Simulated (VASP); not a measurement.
Be2Al5:

```xyz
7
Lattice="6.4106 0.0000 0.0000 0.0000 6.4106 0.0000 0.0000 0.0000 2.6881" Properties=species:S:1:pos:R:3 pbc="T T T"
Be    3.2053    0.0000    0.0000
Be    0.0000    3.2053    0.0000
Al    5.0686    5.0686    1.3440
Al    1.3420    1.3420    1.3440
Al    1.3420    5.0686    1.3440
Al    5.0686    1.3420    1.3440
Al    3.2053    3.2053    1.3440
```

The cell was built by a generator and needn't be a form met in nature.

| Item | Value |
| --- | --- |
| Program | VASP 6.6.1 |
| Task | relaxation of cell and atoms |
| Functional | PBEsol |
| Potentials or basis | VASP PAW PBE potentials, release 64 (Be, Al) |
| Cutoff | 600 eV |
| k mesh | 3 × 3 × 7 |
| Occupations | fermi-dirac, width 0.05 eV |
| Spin | no spin polarisation |

At the start: pressure -0.8 GPa; volume 15.78 Å³/atom.

Task: Where does the relaxation end?

Result: Over 10 steps the energy falls by 2.5 meV/atom and the volume is 15.55 Å³/atom (-1.5 %); space group P4/mmm (No. 123, to 0.05 Å).

The path:
```
step  energy change (eV)  largest force (eV/Å)  pressure (GPa)  volume (Å³)
   1              0.0000                0.0449           -0.85       110.47
   2             -0.0059                0.0409           -0.03       109.14
   3             -0.0066                0.0376            0.36       108.54
   4             -0.0115                0.0253            0.56       108.15
   5             -0.0038                0.0495            1.43       106.97
   6             -0.0137                0.0097            0.77       107.83
   7             -0.0139                0.0031            0.85       107.72
   8             -0.0171                0.0089            0.20       108.62
   9             -0.0171                0.0097            0.16       108.68
  10             -0.0173                0.0053            0.04       108.84
```

Final structure:
```
Be Al
1.0
     6.32659    0.00000    0.00000
     0.00000    6.32659    0.00000
     0.00000    0.00000    2.71930
Be Al
2 5
Direct
  0.50000 0.00000 0.00000
  0.00000 0.50000 0.00000
  0.79168 0.79168 0.50000
  0.20832 0.20832 0.50000
  0.20832 0.79168 0.50000
  0.79168 0.20832 0.50000
  0.50000 0.50000 0.50000
```

Caveat: the PAW data sets were made with another functional, which shifts forces and pressure a little.

Time and hardware: the PBEsol cell relaxation behind this (7 atoms in its input) took 52 s (wall time) on one MPI rank of Intel Xeon 6975P-C (Granite Rapids). Command: `mpirun -np 1 vasp_std > vasp.out`. The host was shared with other jobs, which can slow a run.

A second look at the settings:

The output of the VASP run above holds a warning:

```
Your highest band is occupied at some k-points! Unless you are
performing a calculation for an insulator or semiconductor, without
unoccupied bands, you have included TOO FEW BANDS!! Please increase
the parameter NBANDS in file INCAR to ensure that the highest band
is unoccupied at all k-points. It is always recommended to include
a few unoccupied bands to accelerate the convergence of
molecular-dynamics runs (even for insulators or semiconductors),
since the presence of unoccupied bands improves wavefunction
prediction and helps to suppress 'band-crossings'.
```

With 13 bands the highest one wasn't always empty. A run without an empty band can't tell whether further states should be occupied, and if they should, its results are off.

So the calculation was run again with this line in the INCAR, all else as before:

```
NBANDS = 19
```

The warning no longer appears.

|  | first run | second run |
| --- | --- | --- |
| relaxed volume per atom (Å³) | 15.55 | 15.55 |
| relaxed length of the first cell vector (Å) | 6.327 | 6.327 |
| relaxed length of the third cell vector (Å) | 2.719 | 2.719 |

Here the values hardly move, which could only be known by checking.

Both runs used VASP 6.6.1, the later one in a build with local bug fixes. The second took 77 s on one core of an Intel Xeon 6975P-C, on a shared host.
